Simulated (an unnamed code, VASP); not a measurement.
# SnSeS in two plane-wave programs, part 2 of 3

One calculation is typed for both programs; each brings its own data sets. How far apart do they land? The cell is taken from a series of runs on this material, whose earlier steps may have relaxed, scaled, displaced or heated it; both programs get it as it stands.

VASP 6.6.1 and the unnamed code.

So far: Set-up; VASP: zone-centre phonons, PBEsol, pair 1.

**3. The unnamed code: zone-centre phonons, PBEsol, pair 1**

Level of this step: the unnamed code beside VASP: Kohn-Sham DFT, plane waves, PBEsol (unnamed code).

The unnamed code runs on its PAW soft_1 files.

The same cell, functional and mesh now go to the unnamed code, which takes its cutoff from its data sets.

Input file input.yaml:

```yaml
crystal:
  lattice:
    - [3.7245322168, 0.0, 0.0]
    - [-1.8622661084, 3.1287733314, 0.0]
    - [0.0, 0.0, 30.0]
  atoms:
    - { symbol: Sn, position: [0.0003360462, 0.0006720925, 0.3339284408] }
    - { symbol: S, position: [0.3345772292, 0.6691544583, 0.3830110544] }
    - { symbol: Se, position: [0.6650867246, 0.3301734492, 0.2797271717] }
  periodic: [true, true, false]
kpoints:
  mp_grid: { grid: [9, 9, 1] }
hamiltonian:
  xc: pbesol
  pseudopotentials: { kind: paw, paw: { folder: soft_1 }, xc_functional: pbe }
scf:
  occupations: { method: fixed }
output:
  eigenvalues: true
phonons:
  method: dfpt
```

Launch:

```
$ dft run input.yaml --threads 8 --pin off --max-ram 16384MiB --backend cpu --events-out ev --progress --plain --runs-dir out
```

Numbers of over 12 decimals in the logs are rounded to 6 here.

The program printed:

```text
zone centre: on kpoints.mp_grid the ground state, and the responses unless they are solved on pairs of k-points, stand on 25 of the mesh's 81 k-points, reduced under 2 symmetry operations, with k and −k counted as one. Each operation leaves every solved displacement unchanged or reverses it
Engine: dft, aarch64-unknown-linux-gnu
Pseudopotentials: kind: paw
Pseudopotential: Sn, paw, valence charge 14, recommended cutoff 420 eV (normal), soft_1/Sn.paw
Pseudopotential: S, paw, valence charge 6, recommended cutoff 420 eV (normal), soft_1/S.paw
Pseudopotential: Se, paw, valence charge 16, recommended cutoff 420 eV (normal), soft_1/Se.paw
Functional definition: PBEsol
  exchange = pbesol_x
  correlation = pbesol_c
Crystal: 3 atoms, lattice volume = 349.597 Å³
Basis set: ecut = 420 eV, 6813 PW (Γ), exchange–correlation on 50×50×432 points (8 copies of the dense FFT grid, shifted against one another)
Bands: 22, of which v1, the nominal top of the filled ones, is band 18 counted from 1 (17 counted from 0)
Symmetry: 2 space group operations
k-points: 25 of 81 (time reversal used)
Non-local potential: Sn, projectors of the file, l = 0: 2, l = 1: 2, l = 2: 2, l = 3: 1
Non-local potential: S, projectors of the file, l = 0: 2, l = 1: 2, l = 2: 1
Non-local potential: Se, projectors of the file, l = 0: 2, l = 1: 2, l = 2: 3, l = 3: 1
PAW form: soft (Blöchl's): semilocal exchange-correlation on the pseudo side does not see the compensation charge
PAW frozen core: Sn, regenerated for the run's functional, and the local potential with it (the file was generated under x = pbe(κ = 0.804, μ = 0.219515), c = pbe(β = 0.066725))
PAW frozen core: S, regenerated for the run's functional, and the local potential with it (the file was generated under x = pbe(κ = 0.804, μ = 0.219515), c = pbe(β = 0.066725))
PAW frozen core: Se, regenerated for the run's functional, and the local potential with it (the file was generated under x = pbe(κ = 0.804, μ = 0.219515), c = pbe(β = 0.066725))
PAW one-centre angular grid: Sn, 590 points (default); XC on 64 Gauss nodes
PAW one-centre angular grid: S, 110 points (default); XC on 64 Gauss nodes
PAW one-centre angular grid: Se, 590 points (default); XC on 64 Gauss nodes
Initial density: superposition of atomic densities (neutral atoms: chi_scale 0, normalization atom)
Initial wavefunctions: pseudopotential atomic-orbital guess
Functional: x = pbesol(κ = 0.804, μ = 0.123457), c = pbesol(β = 0.046)
SCF iter   1: F=—  HF=-12260.379380 eV  |F-HF|=—  |Δ(HF+E_count)|=         —  Δρ=1.54e-2  dr2=1.23e0  ethr=3.10e-3  ⟨swp⟩=7.9  Hψ=2962  notcnv=0  defer=45
preconditioner: auto → none  [insulator: Δε(μ)=0.948 eV  Ē_g=15.480 eV  n_scr=16 (ndim 8)  ℏωp=10.1 eV  f_vac=0.766  ε∞_Penn≈1.4]
SCF iter   2: F=—  HF=-12260.090109 eV  |F-HF|=—  |Δ(HF+E_count)|=   2.89e-1  Δρ=7.83e-3  dr2=6.36e-1  ethr=3.10e-3  ⟨swp⟩=4.9  Hψ=1465  notcnv=0  defer=45
SCF iter   3: F=—  HF=-12260.199902 eV  |F-HF|=—  |Δ(HF+E_count)|=   1.10e-1  Δρ=7.25e-3  dr2=1.87e0  ethr=1.77e-3  ⟨swp⟩=5.7  Hψ=1057  notcnv=0  defer=47  recentre
SCF iter   4: F=—  HF=-12260.006197 eV  |F-HF|=—  |Δ(HF+E_count)|=   1.94e-1  Δρ=3.79e-3  dr2=8.64e-2  ethr=1.77e-3  ⟨swp⟩=5.1  Hψ=1111  notcnv=0  defer=48
SCF iter   5: F=—  HF=-12259.998266 eV  |F-HF|=—  |Δ(HF+E_count)|=   7.93e-3  Δρ=1.63e-3  dr2=5.30e-3  ethr=2.40e-4  ⟨swp⟩=3.3  Hψ=783  notcnv=0  defer=51
SCF iter   6: F=—  HF=-12259.998371 eV  |F-HF|=—  |Δ(HF+E_count)|=   1.05e-4  Δρ=2.65e-4  dr2=3.90e-4  ethr=1.47e-5  ⟨swp⟩=5.0  Hψ=1345  notcnv=0  defer=50
SCF iter   7: F=—  HF=-12259.998267 eV  |F-HF|=—  |Δ(HF+E_count)|=   1.04e-4  Δρ=7.75e-5  dr2=6.80e-5  ethr=1.08e-6  ⟨swp⟩=2.8  Hψ=1122  notcnv=0  defer=50
SCF iter   8: F=—  HF=-12259.998261 eV  |F-HF|=—  |Δ(HF+E_count)|=   6.22e-6  Δρ=3.11e-5  dr2=7.98e-6  ethr=1.89e-7  ⟨swp⟩=3.3  Hψ=923  notcnv=0  defer=50
SCF iter   9: F=—  HF=-12259.998259 eV  |F-HF|=—  |Δ(HF+E_count)|=   1.71e-6  Δρ=8.94e-6  dr2=3.64e-7  ethr=2.22e-8  ⟨swp⟩=2.8  Hψ=1174  notcnv=0  defer=50
SCF iter  10: F=—  HF=-12259.998304 eV  |F-HF|=—  |Δ(HF+E_count)|=   4.52e-5  Δρ=2.49e-6  dr2=2.85e-8  ethr=1.01e-9  ⟨swp⟩=4.0  Hψ=1402  notcnv=0  defer=47
SCF iter  11: F=—  HF=-12259.998304 eV  |F-HF|=—  |Δ(HF+E_count)|=  1.27e-10  Δρ=5.01e-7  dr2=7.03e-10  ethr=7.92e-11  ⟨swp⟩=3.4  Hψ=1062  notcnv=0  defer=48
SCF iter  12: F=—  HF=-12259.998304 eV  |F-HF|=—  |Δ(HF+E_count)|=  2.47e-10  Δρ=1.50e-7  dr2=2.25e-10  ethr=1.00e-12  ⟨swp⟩=26.2  Hψ=6242  notcnv=0
SCF iter  13: F=-12259.998304 eV  HF=-12259.998304 eV  |F-HF|=6.55e-11  |Δ(HF+E_count)|=  2.55e-11  Δρ=5.30e-8  dr2=2.83e-11  ethr=1.00e-12  ⟨swp⟩=10.0  Hψ=3188  notcnv=0
SCF 1 converged in 13 iterations: F = -12259.998304 eV  dr2 = 2.83e-11
  greatest PAW one-centre occupation: 1.000 electrons in one spin orbital (limit 2), on the Se atom at site 2 (counted from 0), in its partial waves of l = 2
DFPT response loops at Γ: preconditioner auto → none (the input reference at scf.mixing.eps_inf says where Resta's filter doesn't serve); β = 0.50; Broyden in place of MSR1
SCF converged after 13 iterations
Free energy (F): -12259.998304 eV
Harris-Foulkes:  -12259.998304 eV  (|F-HF|=6.55e-11)
Internal energy: -12259.998304 eV  (E = F + TS)
E sigma→0 (E₀):  -12259.998304 eV
Fermi energy:    -5.880534 eV
--- Per-component energies (eV) ---
  E_band       = -979.827862
  E_kinetic    = 385.684699
  E_local      = -64894.338788  (includes V_loc(G=0)·N_el)
  E_nonlocal   = -170.863215
  E_hartree    = 32239.068407
  E_xc         = -296.705061
  E_vxc        = -252.683029  (∫ρ·V_xc dr)
  E_paw        = -6976.795732  (= ΣΔE_a)
  E_vpaw       = -525.763795  (= ΣTr[D̂ρ^β])
  E_aug_tail   = -0.000090  (compensation charges beyond the density's cutoff)
  E_ewald      = 27452.596235
  E_core_change = 1.355241  (= ΣΔE_core)
  E_smearing   = -0.000000  (= −TS)
  E_closure    = 0.000000  (closes the sum)
  Σ components = -12259.998304   (vs F -12259.998304, Δ=0.00e0)
--- Band table (eV; the first three rows and the last of 25) ---
  k-point 0: bands = [... 14 lower, -7.0360, -6.8838, -6.0640, -5.8805, -4.1396, -2.7025, -1.2742, -0.9605]
  k-point 1: bands = [... 14 lower, -7.4592, -7.3331, -6.7235, -6.1169, -3.6415, -2.1729, -1.1174, -0.9587]
  k-point 2: bands = [... 14 lower, -7.9227, -7.9210, -7.2617, -6.3017, -3.8838, -1.9259, -0.4159, -0.4158]
  k-point 24: bands = [... 14 lower, -9.5623, -8.5047, -7.5775, -6.7424, -3.7618, -1.2011, -0.3799, 0.3356]
--- Phonons (Γ-DFPT): 9 representative perturbations + reference, on 25 of 81 k-points (Σ response iterations 41) ---
  k mesh reduced under 2 symmetry operations, with k and −k counted as one. Each operation leaves every solved displacement unchanged or reverses it
  ASR residual: 1.001e-4 → 0.000e0 eV/Å²; symmetrization residual: 1.945e-5 eV/Å²
  ASR residual per site (eV/Å²): 1.00e-4 1.04e-5 2.07e-5
  Γ frequencies (cm⁻¹): 0.00 0.00 0.00 133.72 136.35 186.75 198.35 227.75 335.10
  non-analytic LO–TO correction: not included (Born effective charges unavailable; polar crystals: no LO–TO splitting at Γ)
```

Elapsed: 31 s, on 8 threads of Arm Neoverse V2, shared host; peak memory 1.4 GiB.

Reading the cycles: dr2 is the Hartree energy of the density residual (eV), the measure of convergence; HF is the Harris–Foulkes estimate of the energy, which meets the free energy F at convergence.

**4. Side by side**

Known differences besides the potentials themselves: fixed occupations in the unnamed code, narrow Gaussian smearing in VASP; the unnamed code cuts the interaction across the vacuum, VASP repeats the sheet with a dipole correction (LDIPOL); the data sets hold 36 valence electrons in the unnamed code (on its PAW soft_1 files) and 26 in VASP; the cutoff is 420 eV in the unnamed code and 500 eV in VASP; the unnamed code makes its cores anew for this functional, VASP keeps those of its PBE data sets. Total energies have different zeros and are not compared.

Both answers:

```tsv
quantity	unnamed code	VASP	difference
frequency 1 of the sorted lists (cm⁻¹)	0.0	-46.6	+46.6
```

That frequency is where the two lists differ most. Here are all the zone-centre modes by rising frequency (cm⁻¹; imaginary ones negative). Three are rigid translations and should lie at zero:

```tsv
program	modes
unnamed code	0.0, 0.0, 0.0, 133.7, 136.3, 186.8, 198.3, 227.8, 335.1
VASP	-46.6, -0.2, -0.1, 134.0, 136.6, 185.4, 197.1, 223.8, 345.1
```

Not compared: the zone-centre modes one by one (VASP has an acoustic mode far from zero). Where the cell holds vacuum, a pressure given here is an average over it and none of the material.

**5. What the set-up changes**

Further runs change the set-up of one program: the unnamed code's method, potentials or start, or VASP's data sets, cutoff or form of LDA. The table gives that difference for each run.

```tsv
run	frequency 1 of the sorted lists (cm⁻¹)
as above	47
VASP with the data sets Sn_sv_GW, S and Se and a cutoff of 600 eV	254
```

**6. VASP: zone-centre phonons, PBEsol, pair 2**

Second derivatives magnify differences that forces hide, and they need a tight electronic threshold.

Input file INCAR:

```
SYSTEM = SnSeS
PREC = Accurate
ENCUT = 500
EDIFF = 1E-08
NELM = 120
ISMEAR = 0
SIGMA = 0.01
LREAL = .FALSE.
ALGO = Normal
GGA = PS
NBANDS = 19
LORBIT = 11
LWAVE = .FALSE.
LCHARG = .FALSE.
ISIF = 2
LDIPOL = .TRUE.
IDIPOL = 3
DIPOL = 0.5 0.5 0.332
LVHAR = .TRUE.
IBRION = 8
LASPH = .TRUE.
GGA_COMPAT = .FALSE.
EFERMI = MIDGAP
NELMDL = -8
KPAR = 2
```

Input file POSCAR:

```
SnSeS
1.0
    3.6872868947      0.0000000000      0.0000000000
   -1.8436434473      3.1932841218      0.0000000000
    0.0000000000      0.0000000000     30.0000000000
Sn S Se
1 1 1
Direct
    0.0000000000      0.0000000000      0.3339287605
    0.3333333333      0.6666666667      0.3827964251
    0.6666666667      0.3333333333      0.2799414813
```

Input file KPOINTS:

```
Automatic mesh
0
Gamma
9 9 1
0 0 0
```

PAW data sets: Sn_d, S and Se (PBE family, release 64).

Launch:

```
$ mpirun -np 2 vasp_std
```

The program printed:

```text
[banner, memory and clock lines left out]
running    2 mpi-ranks, on    1 nodes
[...]
[... a notice as in an earlier step ...]

 LDA part: xc-table for (Slater+PW92), standard interpolation
 POSCAR, INCAR and KPOINTS ok, starting setup
[...]
entering main loop
       N       E                     dE             d eps       ncg     rms          rms(c)
DAV:   1     0.181418444334E+03    0.18142E+03   -0.10462E+04   552   0.101E+03
DAV:   2     0.936909408968E+01   -0.17205E+03   -0.16591E+03   610   0.218E+02
DAV:   3    -0.132065303882E+02   -0.22576E+02   -0.22491E+02   580   0.933E+01
DAV:   4    -0.139037643030E+02   -0.69723E+00   -0.69605E+00   607   0.192E+01
[...]
DAV:  29    -0.135360678905E+02   -0.32671E-07    0.42397E-10   481   0.522E-05    0.442E-05
DAV:  30    -0.135360679031E+02   -0.12576E-07    0.50803E-10   460   0.297E-05    0.597E-06
DAV:  31    -0.135360679071E+02   -0.40081E-08    0.54152E-10   431   0.183E-05
   1 F= -.13536068E+02 E0= -.13536068E+02  d E =0.000000E+00
[...]
RMM:   9    -0.780565307842E-01    0.13390E-07    0.14346E-07  3330   0.180E-04    0.218E-05
RMM:  10    -0.780564442475E-01    0.86537E-07    0.77743E-08  3438   0.627E-05    0.635E-06
RMM:  11    -0.780564533782E-01   -0.91307E-08   -0.23451E-08  3351   0.242E-05    0.429E-06
 first order change of Fermi-energy  -0.48145E+00
 force on displaced ion       3 direction 1 :  -3.528  -0.000   0.000
 Linear response progress:
  Degree of freedom:   6/  6
       N       E                     dE             d eps       ncg     rms          rms(c)
RMM:   1    -0.134612320144E+00   -0.13461E+00   -0.19389E-02  1035   0.192E+00
RMM:   2    -0.111334739813E+00    0.23278E-01   -0.11134E-02   919   0.568E-01    0.157E-01
RMM:   3    -0.109607482475E+00    0.17273E-02   -0.25665E-03   826   0.219E-01    0.854E-02
RMM:   4    -0.109416792740E+00    0.19069E-03   -0.27949E-04   889   0.922E-02    0.401E-02
[...]
RMM:  23    -0.109841605973E+00   -0.51236E-07   -0.85299E-09   902   0.620E-06    0.400E-07
RMM:  24    -0.109841636687E+00   -0.30714E-07   -0.13024E-09   852   0.539E-06    0.321E-07
RMM:  25    -0.109841642777E+00   -0.60899E-08   -0.15329E-09   703   0.476E-06    0.120E-07
 first order change of Fermi-energy  -0.17474E+01
 force on displaced ion       3 direction 3 :  -0.000   0.000 -11.439
 Linear response finished
```

Parts of OUTCAR (step 6):

```text
  Total        0.6806657      0.6806657      0.0244290      0.0000000      0.0000000      0.0000000
  in kB        3.0872991      3.0872991      0.1108030      0.0000000      0.0000000      0.0000000
  external PRESSURE =       2.0951337 kB  Pullay stress =       0.0000000 kB

 POSITION                                       TOTAL-FORCE (eV/Angst)
 -----------------------------------------------------------------------------------
      0.00000      0.00000     10.01786        -0.000000     -0.000000      0.014902
     -0.00000      2.12886     11.48389        -0.000000     -0.000000      0.006161
      1.84364      1.06443      8.39824         0.000000      0.000000     -0.021063
 -----------------------------------------------------------------------------------
    total drift:                               -0.000000      0.000000      0.001048

[... 2 further parts left out ...]
```

**7. The unnamed code: zone-centre phonons, PBEsol, pair 2**

The same cell, functional and mesh now go to the unnamed code, which takes its cutoff from its data sets.

The cell is taken from a series of runs on this material, whose earlier steps may have relaxed, scaled, displaced or heated it; both programs get it as it stands.

input.yaml, the sections that differ from step 3:

```yaml
crystal:
  lattice:
    - [3.6872868947, 0.0, 0.0]
    - [-1.8436434473, 3.1932841218, 0.0]
    - [0.0, 0.0, 30.0]
  atoms:
    - { symbol: Sn, position: [0.0, 0.0, 0.3339287605] }
    - { symbol: S, position: [0.3333333333, 0.6666666667, 0.3827964251] }
    - { symbol: Se, position: [0.6666666667, 0.3333333333, 0.2799414813] }
  periodic: [true, true, false]
# kpoints, hamiltonian, scf, output, phonons: as in step 3
```

Launch:

```
$ dft run input.yaml --threads 8 --pin off --max-ram 16384MiB --backend cpu --events-out ev --progress --plain --runs-dir out
```

The program printed:

```text
[...]
Crystal: 3 atoms, lattice volume = 353.237 Å³
Basis set: ecut = 420 eV, 6905 PW (Γ), exchange–correlation on 50×50×432 points (8 copies of the dense FFT grid, shifted against one another)
Bands: 22, of which v1, the nominal top of the filled ones, is band 18 counted from 1 (17 counted from 0)
Symmetry: 6 space group operations
k-points: 25 of 81 (irreducible under 2 space group operations, time reversal used)
[...]
k-point 2: bands = [... 14 lower, -7.9911, -7.8274, -7.2192, -6.2305, -3.8743, -1.8754, -0.5451, -0.3669]
  k-point 24: bands = [... 14 lower, -9.5880, -8.4498, -7.5619, -6.7628, -3.8967, -1.2077, -0.4711, 0.1136]
[...]
ASR residual: 3.327e-4 → 0.000e0 eV/Å²; symmetrization residual: 1.652e-5 eV/Å²
  ASR residual per site (eV/Å²): 3.33e-4 4.33e-5 2.34e-4
  Γ frequencies (cm⁻¹): 0.00 0.00 0.00 134.60 134.60 191.14 191.14 225.79 331.61
[...]
[key lines of the parts left out:]
SCF converged after 12 iterations
Free energy (F): -12260.016373 eV
Fermi energy:    -6.038287 eV
```

Elapsed: 23 s, on 8 threads of Arm Neoverse V2, shared host; peak memory 1.4 GiB.

**8. Differences**

What differs besides the data sets and the points named for the pairs above, as far as they apply: the data sets hold 36 valence electrons in the unnamed code (on its PAW soft_1 files) and 26 in VASP. Total energies have different zeros and are not compared.

Both answers:

```tsv
quantity	unnamed code	VASP	difference
frequency 1 of the sorted lists (cm⁻¹)	0.0	-46.6	+46.6
```

That frequency is where the two lists differ most. Here are all the zone-centre modes by rising frequency (cm⁻¹; imaginary ones negative). Three are rigid translations and should lie at zero:

```tsv
program	modes
unnamed code	0.0, 0.0, 0.0, 134.6, 134.6, 191.1, 191.1, 225.8, 331.6
VASP	-46.6, -0.3, -0.3, 135.0, 135.0, 189.9, 189.9, 221.8, 341.6
```

Not compared: the zone-centre modes one by one (VASP has an acoustic mode far from zero). Where the cell holds vacuum, a pressure given here is an average over it and none of the material.

**A fault in the set-up: the dipole correction in a response run**

The input of VASP's phonon run in step 6 combines linear response (IBRION = 8) with the dipole correction (LDIPOL). VASP doesn't warn of that, but in this version the combination can spoil the modes that move atoms along the normal. The modes show it: a free slab can be moved in any direction at no cost, so three of them must be zero, yet only two lie within 10 cm⁻¹ of zero.

The rerun leaves the dipole correction out. Changes to INCAR:

```diff
-LDIPOL = .TRUE.
-IDIPOL = 3
-DIPOL = 0.5 0.5 0.332
-LVHAR = .TRUE.
-KPAR = 2
+KPAR = 4
```

KPAR shares the k points among the ranks. The runs side by side:

| run | LDIPOL |
| --- | --- |
| first run | on |
| rerun | off |
| finite displacements | on |

The modes in cm⁻¹, with imaginary ones negative and each column sorted, so that a row need not be the same vibration throughout:

| no. | first run | rerun | finite displacements | unnamed code, unchanged |
| --- | --- | --- | --- | --- |
| 1 | -46.6 | -0.3 | -0.2 | 0.0 |
| 2 | -0.3 | -0.3 | -0.1 | 0.0 |
| 3 | -0.3 | -0.3 | -0.1 | 0.0 |
| 4 | 135.0 | 135.0 | 134.9 | 134.6 |
| 5 | 135.0 | 135.0 | 134.9 | 134.6 |
| 6 | 189.9 | 189.9 | 189.9 | 191.1 |
| 7 | 189.9 | 189.9 | 189.9 | 191.1 |
| 8 | 221.8 | 226.3 | 226.4 | 225.8 |
| 9 | 341.6 | 332.0 | 332.5 | 331.6 |

Finite displacements (IBRION = 6) are an independent check, and do work with the dipole correction. Row by row, the rerun and that check differ by at most 0.6 cm⁻¹. The first run was on 2 MPI ranks of Intel Xeon 6975P-C (Granite Rapids), shared host. The new runs used another build of VASP 6.6.1, on 4 MPI ranks of AMD EPYC (Zen 4) in a virtual machine, shared host.

The same test was made on these other runs of the study (modes are numbered from the lowest):

| run | quantity | first | rerun |
| --- | --- | --- | --- |
| PBEsol phonon run, Sn_d + S + Se, first cell vector 3.725 Å | mode 1 (cm⁻¹) | -46.6 | -0.3 |
|  | mode 9 (cm⁻¹) | 345.1 | 335.5 |
| PBEsol phonon run, Sn_sv_GW + S + Se, first cell vector 3.725 Å | mode 1 (cm⁻¹) | -254.3 | -2.2 |
|  | mode 9 (cm⁻¹) | 459.4 | 334.7 |
| PBEsol phonon run, Sn_d + S + Se, first cell vector 3.650 Å | mode 1 (cm⁻¹) | -46.6 | -0.4 |
|  | mode 9 (cm⁻¹) | 341.7 | 332.1 |

The run with the data sets Sn_sv_GW, S and Se had the dipole correction on too, so the difference in frequency given for it above doesn't measure what the data sets change. Row by row, its rerun and the unnamed code differ by at most 2.8 cm⁻¹.

Row by row, the first run and the rerun differ most at no. 1 (-46.6 against -0.3 cm⁻¹) and no. 9 (341.6 against 332.0 cm⁻¹). Row by row, the rerun and the unnamed code differ by at most 1.3 cm⁻¹. These values supersede the first ones. Other numbers and conclusions that rest on the first run may be off too.

(Part 2 of 3 ends here.)

[Lines on the potential files, build, host, timing and source positions are cut from VASP's logs without a mark.]

[Logs are printed without paths, hosts, clocks, repeated set-up lines and the standing remarks that a program may print on its own settings, such as how far it seeks lower states.]

[Hosts, paths, dates, database ids (printed as entryN), source tags and the programs' standing remarks are cut or masked in the printed files.]

[VASP runs that did not converge can be left out without a line of their own.]
